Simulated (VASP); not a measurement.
The system is BN.

```
B N
1.0
     2.49824    0.00000    0.00000
    -1.24912    2.16354    0.00000
     0.00000    0.00000    6.63570
B N
2 2
Cartesian
  0.0000 1.4424 1.6589
  1.2491 0.7212 4.9768
  0.0000 1.4424 4.9768
  1.2491 0.7212 1.6589
```

```yaml
Program: VASP 6.6.1
Task: relaxation of cell and atoms
Functional: PBE
Dispersion: D3(BJ)
Potentials_or_basis: VASP PAW PBE potentials, recommended
Cutoff: 250 eV
k_mesh: 15 × 15 × 6
Occupations: gaussian, width 0.02 eV
Spin: no spin polarisation
```

At the start: pressure -48.4 GPa; volume 8.97 Å³/atom.

Q: Where does the relaxation end?

A: After 9 steps the energy has fallen by 405.8 meV/atom and the volume is 6.81 Å³/atom (-24.0 %); space group P6_3/mmc (No. 194).

Step by step:
```tsv
step	energy change (eV)	largest force (eV/Å)	pressure (GPa)	volume (Å³)
1	0.0000	0.0000	-48.40	35.87
2	2.1094	0.0000	170.09	23.55
3	-0.8324	0.0000	-0.03	31.25
4	-0.8368	0.0000	4.10	30.96
5	-1.6084	0.0000	-2.83	27.90
6	-1.6206	0.0000	-3.30	27.53
7	-1.6210	0.0000	-3.38	27.46
8	-1.6134	0.0000	7.62	26.79
9	-1.6231	0.0000	-0.01	27.25
```

Final structure:
```
CELL_PARAMETERS angstrom
2.43966 0.00000 0.00000
-1.21983 2.11281 0.00000
0.00000 0.00000 5.28589
ATOMIC_POSITIONS crystal
B 0.33333 0.66667 0.25000
B 0.66667 0.33333 0.75000
N 0.33333 0.66667 0.75000
N 0.66667 0.33333 0.25000
```

Caveat: the volume moved by over fifteen percent; the volume moved by -24 % from the deposited cell, more than functionals usually miss.

Time and hardware: the PBE+D3(BJ) cell relaxation behind this (4 atoms in its input) took 60 s on one MPI rank of Intel Xeon Platinum 8488C (Sapphire Rapids). Command: `mpirun -np 1 vasp_std > vasp.out`. The host was shared with other jobs, which can slow a run.

Checking the settings:

There is a fault in the input of the VASP run above. ENCUT = 250 eV lies below the default cutoff (ENMAX) of the N potential. An incomplete basis shows most in the stress, where it acts as a false pressure (Pulay stress), and so also in a relaxed cell. The usual choice for stresses is about 1.3 times the largest ENMAX.

So the calculation was run again with this line in the INCAR, all else as before:

```
ENCUT = 520
```

|  | first run | second run |
| --- | --- | --- |
| relaxed volume per atom (Å³) | 6.81 | 8.96 |
| relaxed length of the first cell vector (Å) | 2.440 | 2.507 |
| relaxed length of the third cell vector (Å) | 5.286 | 6.585 |
| gap on the k mesh (eV) | 4.13 | 4.27 |

With the change the relaxed volume per atom grows by 2.15 Å³ (32 %) and the gap rises by 0.14 eV. As far as this setting goes, the second run's values are the better ones. The other settings and the input cell are as before, and weren't tested.

Both runs used VASP 6.6.1, the later one in a build with local bug fixes that don't change this comparison. The second took 91 s on one core of an Intel Xeon 6975P-C, on a shared host.
